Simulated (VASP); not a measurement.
Crystal: AlGaN2.

```
Al Ga N
1.0
     3.12397    0.01609   -0.02655
     0.02782    5.40653    0.03031
    -0.04303    0.02841    5.03026
Al Ga N
2 2 4
Direct
  0.95830 0.83369 0.52610
  0.02692 0.17380 0.97723
  0.52354 0.38404 0.49669
  0.46805 0.66280 0.00454
  0.07189 0.19024 0.36591
  0.44525 0.61961 0.35322
  0.05350 0.85143 0.90090
  0.48343 0.37128 0.92589
```

The cell was built by a generator and needn't be a form met in nature.

* Program: VASP 6.6.1
* Task: relaxation of cell and atoms
* Functional: PBE
* Potentials or basis: VASP PAW PBE potentials, release 64 (Al, Ga_d, N)
* Cutoff: 520 eV
* k mesh: 5 × 3 × 4
* Occupations: gaussian, width 0.05 eV
* Spin: no spin polarisation

At the start: pressure 37.7 GPa; volume 10.62 Å³/atom.

Q: How do energy, volume and symmetry change on relaxing?

A: Over 29 steps the energy falls by 966.6 meV/atom and the volume is 11.19 Å³/atom (+5.4 %); space group Pmc2_1 (No. 26, to 0.05 Å).

The path:
```
step  energy change (eV)  largest force (eV/Å)  pressure (GPa)  volume (Å³)
   1              0.0000               20.5839           37.72        84.95
   2             -1.3187                8.2832           -6.39       118.01
   3             -2.7539                5.8309           -7.22       112.63
   4             -3.4985                4.5482           -7.56       109.14
   5             -5.1932                6.7662           -4.12        96.72
   6             -5.3541                7.8503            3.23        90.75
   7             -5.3877                7.5073           -0.56        93.16
   8             -6.7354                3.4689           -7.37        95.46
   9             -6.8409                2.6273           -7.33        94.87
  10             -7.4212                1.5697            1.37        89.24
  11             -7.4236                1.5303            1.96        88.90
  12             -7.6267                0.7231            1.55        88.74
  13             -7.6274                0.7098            1.60        88.73
  14             -7.6841                0.4433           -0.84        89.89
  15             -7.6843                0.4453           -1.07        89.97
  16             -7.7074                0.2617           -0.04        89.50
  17             -7.7127                0.2405            0.66        89.19
  18             -7.7247                0.1738           -0.02        89.53
  19             -7.7254                0.1905           -0.27        89.62
  20             -7.7297                0.0913           -0.06        89.52
  21             -7.7299                0.0968            0.01        89.50
  22             -7.7298                0.1307            0.14        89.46
  23             -7.7300                0.1032            0.09        89.49
  24             -7.7319                0.0591            0.05        89.53
  25             -7.7321                0.0682            0.05        89.54
  26             -7.7321                0.0764           -0.07        89.55
  27             -7.7325                0.0310            0.08        89.49
  28             -7.7326                0.0396           -0.01        89.50
  29             -7.7326                0.0267            0.09        89.50
```

Final structure:
```
Al Ga N
1.0
     3.17480    0.00156   -0.00090
    -0.00303    5.48233   -0.00136
    -0.00050    0.00222    5.14204
Al Ga N
2 2 4
Direct
  0.00369 0.84501 0.50471
  0.00456 0.17676 0.00421
  0.50431 0.34205 0.50463
  0.50278 0.67954 0.00501
  0.00411 0.16953 0.37523
  0.50355 0.68500 0.39066
  0.00320 0.85203 0.87571
  0.50469 0.33698 0.89030
```

The PBE cell relaxation behind this (8 atoms in its input) took 8.3 min of wall time on one MPI rank of AMD EPYC 9R45 (Zen 5). Command: `mpirun -np 1 vasp_std > vasp.out`. The host was shared with other jobs.

A closer look at the VASP input:

There is a warning in the output of the VASP run above:

```
You have a (more or less) 'small supercell' and for smaller cells
it is recommended to use the reciprocal-space projection scheme!
The real-space optimization is not efficient for small cells and it
is also less accurate ...
Therefore, set LREAL=.FALSE. in the INCAR file.
```

LREAL = Auto evaluates the projectors on a real-space grid. That approximation is meant to save time in large cells, and LREAL = .FALSE. avoids its error.

The run was repeated with this line in the INCAR, all else as before:

```
LREAL = .FALSE.
```

The warning no longer appears.

|  | first run | second run |
| --- | --- | --- |
| relaxed volume per atom (Å³) | 11.19 | 11.19 |
| relaxed length of the first cell vector (Å) | 3.175 | 3.175 |
| relaxed length of the second cell vector (Å) | 5.482 | 5.483 |
| relaxed length of the third cell vector (Å) | 5.142 | 5.142 |

Here the values hardly move, which could only be known by checking.

Both runs used VASP 6.6.1, the later one in a build with local bug fixes. The second took 13 min on one core of an Intel Xeon Platinum 8375C, on a shared host.
